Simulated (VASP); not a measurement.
# HgC2S2N2 (C2/m) in VASP: dielectric tensor with r2SCAN

Aim: the dielectric tensor of HgC2S2N2 with r2SCAN.

All numbers are computed with VASP 6.6.1; they aren't measurements. Logs are shortened: lines on timing, memory, paths and dates and some standing lists are left out, and cuts for length are marked.

## (1) The cell of the first run

Symmetry: C2/m, No. 12, monoclinic system. Conventional cell: a = 10.731 Å, b = 3.946 Å, c = 6.335 Å, α = 90.00°, β = 93.95°, γ = 90.00°. Hg (site symmetry 2/m) has 2 S at 2.43 Å and 4 N at 2.68 Å and 2 C at 3.08 Å within 3.2 Å. C (site symmetry m) has 1 N at 1.17 Å and 1 S at 1.65 Å within 1.7 Å. S (site symmetry m) has 1 C at 1.65 Å within 2.2 Å. N (site symmetry m) has 1 C at 1.17 Å within 1.6 Å.

## (2) Dielectric tensor, r2SCAN

File INCAR:

```
SYSTEM = HgC2S2N2
ALGO = Normal ; EDIFF = 1E-8
ENCUT = 520 ; ISIF = 2
ISMEAR = 0 ; KPAR = 4
LASPH = .True. ; LCALCEPS = .True.
LCHARG = .False. ; LMIXTAU = .True.
LREAL = .False. ; LWAVE = .False.
METAGGA = R2SCAN ; NELM = 80
PREC = Accurate ; SIGMA = 0.01
```

File KPOINTS:

```
k-points
0
Gamma
  6 6 4
  0 0 0
```

File POSCAR:

```
HgC2S2N2
1.0
    5.3651968514     -1.9730271379      0.0625670135
    5.3651968514      1.9730271379      0.0625670135
   -0.5104669066      0.0000000000      6.3146240580
Hg C S N
1 2 2 2
Direct
    0.0000000000      0.0000000000      0.0000000000
    0.2647301866      0.2647301866      0.2226559384
    0.7352698134      0.7352698134      0.7773440616
    0.1295125221      0.1295125221      0.3309484832
    0.8704874779      0.8704874779      0.6690515168
    0.3623912697      0.3623912697      0.1508429785
    0.6376087303      0.6376087303      0.8491570215
```

Potentials or basis: VASP PAW PBE potentials, release 64 (Hg, C, S, N).

Command:

```sh
cat potpaw_PBE.64/Hg/POTCAR potpaw_PBE.64/C/POTCAR potpaw_PBE.64/S/POTCAR potpaw_PBE.64/N/POTCAR > POTCAR
mpirun -np 4 vasp_std > vasp.out
```

OUTCAR:

```text
SYSTEM = HgC2S2N2
   EDIFF = 1E-8
   ENCUT = 520
   ISIF = 2
   ISMEAR = 0
   LASPH = .True.
   LREAL = .False.
   METAGGA = R2SCAN
   NELM = 80
   PREC = Accurate

 ion  position               nearest neighbor table
   1  0.000  0.000  0.000-   4 2.43   5 2.43   7 2.68   7 2.68   6 2.68   6 2.68
   2  0.265  0.265  0.223-   6 1.17   4 1.65
   3  0.735  0.735  0.777-   7 1.17   5 1.65
   4  0.130  0.130  0.331-   2 1.65   1 2.43
   5  0.870  0.870  0.669-   3 1.65   1 2.43
   6  0.362  0.362  0.151-   2 1.17   1 2.68   1 2.68
   7  0.638  0.638  0.849-   3 1.17   1 2.68   1 2.68

  LATTYP: Found a base centered monoclinic cell.
 ALAT       =    10.7311233122
 B/A-ratio  =     0.3677205229
 C/A-ratio  =     0.5903597463
 COS(beta)  =    -0.0689475801

  Lattice vectors:

 A1 = (   5.3651968514,  -1.9730271379,   0.0625670135)
 A2 = (   5.3651968514,   1.9730271379,   0.0625670135)
 A3 = (  -0.5104669066,   0.0000000000,   6.3146240580)

Analysis of symmetry for initial positions (statically):
=====================================================================
 Subroutine PRICEL returns:
 Original cell was already a primitive cell.

 Routine SETGRP: Setting up the symmetry group for a
 base centered monoclinic supercell.

 Subroutine GETGRP returns: Found  4 space group operations
 (whereof  4 operations were pure point group operations)
 out of a pool of  4 trial point group operations.

The static configuration has the point symmetry C_2h.

Analysis of symmetry for dynamics (positions and initial velocities):
=====================================================================
 Subroutine PRICEL returns:
 Original cell was already a primitive cell.

 Routine SETGRP: Setting up the symmetry group for a
 base centered monoclinic supercell.

 Subroutine GETGRP returns: Found  4 space group operations
 (whereof  4 operations were pure point group operations)
 out of a pool of  4 trial point group operations.

The dynamic configuration has the point symmetry C_2h.

 Subroutine INISYM returns: Found  4 space group operations
 (whereof  4 operations are pure point group operations),
 and found     1 'primitive' translations

----------------------------------------------------------------------------------------

                                     Primitive cell

  volume of cell :     133.8152

  direct lattice vectors                    reciprocal lattice vectors
     5.365196851 -1.973027138  0.062567014     0.093105454 -0.253417700  0.007526537
     5.365196851  1.973027138  0.062567014     0.093105454  0.253417700  0.007526537
    -0.510466907  0.000000000  6.314624058    -0.001845028  0.000000000  0.158213405

  length of vectors
     5.716824991  5.716824991  6.335223237     0.270084811  0.270084811  0.158224163

  position of ions in fractional coordinates (direct lattice)
     0.000000000  0.000000000  0.000000000
     0.264730187  0.264730187  0.222655938
     0.735269813  0.735269813  0.777344062
     0.129512522  0.129512522  0.330948483
     0.870487478  0.870487478  0.669051517
     0.362391270  0.362391270  0.150842979
     0.637608730  0.637608730  0.849157021

  ion indices of the primitive-cell ions
   primitive index   ion index
                 1           1
                 2           2
                 3           3
                 4           4
                 5           5
                 6           6
                 7           7

----------------------------------------------------------------------------------------

 KPOINTS: k-points

Automatic generation of k-mesh.
 Grid dimensions read from file:
 generate k-points for:    6    6    4

 Generating k-lattice:

  Cartesian coordinates                     Fractional coordinates (reciprocal lattice)
     0.015517576 -0.042236283  0.001254423     0.166666667 -0.000000000  0.000000000
     0.015517576  0.042236283  0.001254423    -0.000000000  0.166666667  0.000000000
    -0.000461257  0.000000000  0.039553351    -0.000000000 -0.000000000  0.250000000

  Length of vectors
     0.045014135  0.045014135  0.039556041

  Shift w.r.t. Gamma in fractional coordinates (k-lattice)
     0.000000000  0.000000000  0.000000000

 Subroutine IBZKPT returns following result:
 ===========================================

 Found     47 irreducible k-points:

 Following reciprocal coordinates:
            Coordinates               Weight
  0.000000  0.000000  0.000000      1.000000
  0.166667  0.000000 -0.000000      4.000000
  0.333333  0.000000  0.000000      4.000000
  0.500000  0.000000 -0.000000      2.000000
  0.166667  0.166667 -0.000000      2.000000
  0.333333  0.166667 -0.000000      4.000000
[... 16 lines left out ...]
 -0.333333  0.166667  0.250000      4.000000
 -0.166667  0.166667  0.250000      4.000000
 [... further k-points ...]
   k-points           NKPTS =     47   k-points in BZ     NKDIM =     47   number of bands    NBANDS=     25
   number of dos      NEDOS =    301   number of ions     NIONS =      7
   total plane-waves  NPLWV = 110592
   dimension x,y,z NGX =    48 NGY =   48 NGZ =   48
   dimension x,y,z NGXF=    96 NGYF=   96 NGZF=   96
   ions per type =               1   2   2   2
   NGX,Y,Z   is equivalent  to a cutoff of  13.96, 13.96, 12.60 a.u.
   NGXF,Y,Z  is equivalent  to a cutoff of  27.92, 27.92, 25.19 a.u.
 SYSTEM =  HgC2S2N2
   PREC   = accura    normal or accurate (medium, high low for compatibility)
   ISTART =      0    job   : 0-new  1-cont  2-samecut
   ICHARG =      2    charge: 1-file 2-atom 10-const
   ISPIN  =      1    spin polarized calculation?
   LNONCOLLINEAR =      F non collinear calculations
   LSORBIT =      F    spin-orbit coupling
   LASPH  =      T    aspherical Exc in radial PAW
   ENCUT  =  520.0 eV  38.22 Ry    6.18 a.u.  10.63 10.63 11.78*2*pi/ulx,y,z
   NELM   =     80;   NELMIN=  2; NELMDL= -5     # of ELM steps
   EDIFF  = 0.1E-07   stopping-criterion for ELM
   LREAL  =      F    real-space projection
   EDIFFG = 0.1E-06   stopping-criterion for IOM
   NSW    =      0    number of steps for IOM
   IBRION =     -1    ionic relax: 0-MD 1-quasi-New 2-CG
   NFREE  =      0    steps in history (QN), initial steepest desc. (CG)
   ISIF   =      2    stress and relaxation
   ISYM   =      2    0-nonsym 1-usesym 2-fastsym
   POTIM  = 0.5000    time-step for ionic-motion
   TEBEG  =    0.0;   TEEND  =   0.0 temperature during run
   PSTRESS=    0.0 pullay stress
   NELECT =      42.0000    total number of electrons
   NUPDOWN=      -1.0000    fix difference up-down
   EMIN   =  10.00;   EMAX   =-10.00  energy-range for DOS
   EFERMI =   0.00;   METHOD = LEGACY
   ISMEAR =     0;   SIGMA  =   0.01  broadening in eV -4-tet -1-fermi 0-gaus
   EFERMI_NEDOS =   21; number of points for ismear=-14 and -15
   IALGO  =     38    algorithm
   IMIX   =      4    mixing-type and parameters
     AMIX     =   0.40;   BMIX     =  1.00
     AMIX_MAG =   1.60;   BMIX_MAG =  1.00
  volume/ion in A,a.u.               =      19.12       129.00
  Fermi-wavevector in a.u.,A,eV,Ry     =   1.112558  2.102430 16.841101  1.237786
  Thomas-Fermi vector in A             =   2.249134
   LORBIT       =      0    0 simple, 1 ext, 2 COOP (PROOUT), +10 PAW based schemes
   METAGGA = R2SCAN    functional components
   LHFCALC =     F    Hartree Fock is set to
   AEXX    =    0.0000 exact exchange contribution
   IVDW    =     0    specifies the selected vdW correction
   LEPSILON=     F    determine dielectric tensor
   LRPA    =     F    only Hartree local field effects (RPA)
   LRPA       =     F
 non-spin polarized calculation
 Gauss-broadening in eV      SIGMA  =   0.01
  energy-cutoff  :      520.00
  volume of cell :      133.82
 maximum number of plane-waves:      3625
 NGX is ok and might be reduce to    48

 Total electronic dipole moment: p[elc]=(     0.00000    -0.00000    -0.00000 ) |e| Angst

 Total electronic dipole moment: p[elc]=(     0.00000    -0.00000     0.00000 ) |e| Angst

 number of electron      42.0000003 magnetization

 Free energy of the ion-electron system (eV)
  ---------------------------------------------------
  ext. energy  EPLUGINS =         0.00000000
  ---------------------------------------------------
  free energy    TOTEN  =      -101.56198104 eV

  energy without entropy =     -101.56198104  energy(sigma->0) =     -101.56198104

 E-fermi :   0.2949     XC(G=0):  -9.1074

 val. band max:        0.2346230045   @ k =   0.5000   0.5000  -0.0000
 cond. band min:   10000.0000000000   @ k =   0.0000   0.0000   0.0000
 fundamental gap:   9999.7653769955
 Fermi energy:         0.2948743465

 k-point     1 :       0.0000    0.0000    0.0000
  band No.  band energies     occupation
      1     -18.3043      2.00000
      2     -18.0643      2.00000
      3     -14.4466      2.00000
      4     -14.1859      2.00000
      5      -7.8599      2.00000
      6      -6.5704      2.00000
[... 17 lines left out ...]
     24   10000.0000      0.00000
     25   10000.0000      0.00000

 k-point     2 :       0.1667    0.0000   -0.0000
  band No.  band energies     occupation
      1     -18.2746      2.00000
      2     -18.0699      2.00000
      3     -14.4281      2.00000
      4     -14.1795      2.00000
      5      -7.8029      2.00000
      6      -6.6391      2.00000
[... 17 lines left out ...]
     24   10000.0000      0.00000
     25   10000.0000      0.00000
[... 586 lines left out ...]
     24   10000.0000      0.00000
     25   10000.0000      0.00000

 k-point    24 :      -0.1667    0.1667    0.2500
  band No.  band energies     occupation
      1     -18.2018      2.00000
      2     -18.0976      2.00000
      3     -14.3558      2.00000
      4     -14.1872      2.00000
      5      -7.6813      2.00000
      6      -6.7439      2.00000
[... 17 lines left out ...]
     24   10000.0000      0.00000
     25   10000.0000      0.00000

 [... further k-points ...]

------------------------ aborting loop because EDIFF is reached ----------------------------------------

            Ionic dipole moment: p[ion]=(     0.00000     0.00000     0.00000 ) |e| Angst

 Total electronic dipole moment: p[elc]=(     0.00046     0.00000     0.01815 ) |e| Angst

 MACROSCOPIC STATIC DIELECTRIC TENSOR (including local field effects)
 ------------------------------------------------------
           5.316408     0.000000     0.061794
           0.000000     2.781619     0.000000
           0.061481     0.000000     3.454754
 ------------------------------------------------------

 PIEZOELECTRIC TENSOR (including local field effects) (e Angst)
          XX          YY          ZZ          XY          YZ          ZX
  --------------------------------------------------------------------------------
  x     0.00000     0.00000     0.00000     0.00000     0.00000     0.00000
  y     0.00000     0.00000     0.00000     0.00000     0.00000     0.00000
  z     0.00000     0.00000     0.00000     0.00000     0.00000     0.00000

 PIEZOELECTRIC TENSOR (including local field effects) (C/m^2)
          XX          YY          ZZ          XY          YZ          ZX
  --------------------------------------------------------------------------------
  x     0.00000     0.00000     0.00000     0.00000     0.00000     0.00000
  y     0.00000     0.00000     0.00000     0.00000     0.00000     0.00000
  z     0.00000     0.00000     0.00000     0.00000     0.00000     0.00000

 BORN EFFECTIVE CHARGES (including local field effects) (in |e|, cummulative output)
 ---------------------------------------------------------------------------------
 ion    1
    1     2.91475     0.00000     0.32179
    2     0.00000     2.04675     0.00000
    3     0.09972     0.00000     1.69834
 ion    2
    1     2.20656     0.00000    -1.02141
    2     0.00000    -0.03003     0.00000
    3    -0.30794     0.00000     0.12262
 ion    3
    1     2.20656     0.00000    -1.02141
    2     0.00000    -0.03003     0.00000
    3    -0.30794     0.00000     0.12262
 ion    4
    1    -1.45182     0.00000     0.13325
    2     0.00000    -0.02048     0.00000
    3    -0.00698     0.00000    -0.30513
 ion    5
    1    -1.45182     0.00000     0.13325
    2     0.00000    -0.02048     0.00000
    3    -0.00698     0.00000    -0.30513
 ion    6
    1    -2.21211     0.00000     0.72726
    2     0.00000    -0.97286     0.00000
    3     0.26506     0.00000    -0.66667
 ion    7
    1    -2.21211     0.00000     0.72726
    2     0.00000    -0.97286     0.00000
    3     0.26506     0.00000    -0.66667

  FORCE on cell =-STRESS in cart. coord.  units (eV):
  Direction    XX          YY          ZZ          XY          YZ          ZX
  --------------------------------------------------------------------------------------
  -------------------------------------------------------------------------------------
  Total        1.0480808      0.7870089      0.8688796      0.0000000      0.0000000      0.0001236
  in kB       12.5487342      9.4229042     10.4031467      0.0000000      0.0000000      0.0014794
  external PRESSURE =      10.7915950 kB  Pullay stress =       0.0000000 kB

 VOLUME and BASIS-vectors are now :
 -----------------------------------------------------------------------------
  energy-cutoff  :      520.00
  volume of cell :      133.82
      direct lattice vectors                 reciprocal lattice vectors
     5.365196851 -1.973027138  0.062567014     0.093105454 -0.253417700  0.007526537
     5.365196851  1.973027138  0.062567014     0.093105454  0.253417700  0.007526537
    -0.510466907  0.000000000  6.314624058    -0.001845028  0.000000000  0.158213405

 POSITION                                       TOTAL-FORCE (eV/Angst)
 -----------------------------------------------------------------------------------
      0.00000      0.00000      0.00000        -0.000000      0.000000      0.000000
      2.72700      0.00000      1.43912        -0.578103     -0.000000      0.254145
      7.49293      0.00000      5.00064         0.578103     -0.000000     -0.254145
      1.22078      0.00000      2.10602         0.219705     -0.000000     -0.050090
      8.99914      0.00000      4.33374        -0.219705     -0.000000      0.050090
      3.81160      0.00000      0.99786         0.365540     -0.000000     -0.141109
      6.40833      0.00000      5.44189        -0.365540     -0.000000      0.141109
 -----------------------------------------------------------------------------------
    total drift:                                0.000000      0.000000      0.000000

  FREE ENERGIE OF THE ION-ELECTRON SYSTEM (eV)
  ---------------------------------------------------
  free  energy   TOTEN  =      -101.5619810396 eV

  energy  without entropy=     -101.5619810396  energy(sigma->0) =     -101.56198104
```

Run time: 37 min. Hardware: 4 MPI ranks of Intel Xeon Platinum 8375C at 2.90GHz (Ice Lake), shared host; peak memory 0.88 GiB.

What came out:

```yaml
Band_gap_on_the_k_mesh: 2.61 eV (least direct gap 2.73 eV)
Electronic_dielectric_tensor_diagonal: 5.32, 2.78, 3.45
Born_charges_mean_of_the_diagonal: Hg +2.22; C +0.77; S -0.59; N -1.28 e
```

Levels at points of the mesh, in eV from the valence-band top:
| k point | band 18 | band 19 | band 20 | band 21 | band 22 | band 23 | band 24 | band 25 |
| --- | --- | --- | --- | --- | --- | --- | --- | --- |
| (0.00, 0.00, 0.00) | -2.08 | -0.92 | -0.83 | -0.12 | 2.61 | 4.51 | 4.83 | 5.61 |
| (0.50, 0.00, 0.00) | -2.35 | -1.55 | -1.35 | -0.47 | 3.03 | 4.01 | 5.63 | 5.67 |
| (0.50, 0.50, 0.00) | -1.23 | -1.16 | -0.30 | 0.00 | 3.60 | 4.70 | 5.08 | 5.24 |
| (0.00, 0.00, 0.50) | -1.76 | -1.01 | -0.82 | -0.14 | 3.51 | 4.74 | 5.35 | 5.91 |
| (0.50, 0.00, 0.50) | -2.39 | -1.49 | -1.36 | -0.59 | 2.80 | 4.16 | 5.43 | 5.43 |
| (0.50, 0.50, 0.50) | -1.35 | -1.11 | -0.14 | -0.13 | 3.22 | 4.96 | 5.18 | 5.43 |

Electronic dielectric tensor:
```
5.32 0.00 0.06
0.00 2.78 0.00
0.06 0.00 3.45
```

Born effective charge tensors (e):
atom 1, Hg
```
2.91 0.00 0.32
0.00 2.05 0.00
0.10 0.00 1.70
```
atom 2, C
```
 2.21  0.00 -1.02
 0.00 -0.03  0.00
-0.31  0.00  0.12
```
atom 3, C
```
 2.21  0.00 -1.02
 0.00 -0.03  0.00
-0.31  0.00  0.12
```
atom 4, S
```
-1.45  0.00  0.13
 0.00 -0.02  0.00
-0.01  0.00 -0.31
```
atom 5, S
```
-1.45  0.00  0.13
 0.00 -0.02  0.00
-0.01  0.00 -0.31
```
atom 6, N
```
-2.21  0.00  0.73
 0.00 -0.97  0.00
 0.27  0.00 -0.67
```
atom 7, N
```
-2.21  0.00  0.73
 0.00 -0.97  0.00
 0.27  0.00 -0.67
```

Dipole moments of the cell (e·Å, modulo the quantum; the electronic one includes what the last applied field induces): ionic 0.000, 0.000, 0.000; electronic 0.000, 0.000, 0.018

Caveat: the PAW data sets were made with another functional, which shifts forces and pressure a little; spin-orbit coupling is left out, which moves the levels of the heavy elements.

Where the log of VASP gives a gap of about 10000 eV, its empty bands hold a placeholder energy. The results here don't use that gap.

Checking the settings:

The output of the VASP run above holds a warning:

```
One or more components of EFIELD_PEAD are too large for comfort. In
all probability, you are too near to the onset of Zener tunneling.
Possible SOLUTIONS:
) Choose a smaller electric field.
) Use a less dense grid of k-points.
```

The finite field is too strong for this gap and k mesh. Near the onset of Zener tunnelling the polarised state is no longer stable, and the response needn't be linear. A weaker field also needs a tight EDIFF, as the signal shrinks with it.

The run was repeated with this line in the INCAR, and nothing else changed:

```
EFIELD_PEAD = 0.002 0.002 0.002
```

The warning no longer appears.

|  | first run | second run |
| --- | --- | --- |
| electronic dielectric constant, mean of the diagonal | 3.85 | 3.84 |
| largest Born charge in size, mean of the diagonal (e) | 2.22 | 2.23 |

Here the values hardly move, which could only be known by checking.

Both runs used VASP 6.6.1, the later one in a build with local bug fixes. The second took 96 min on one core of an Intel Xeon 6975P-C, on a shared host.
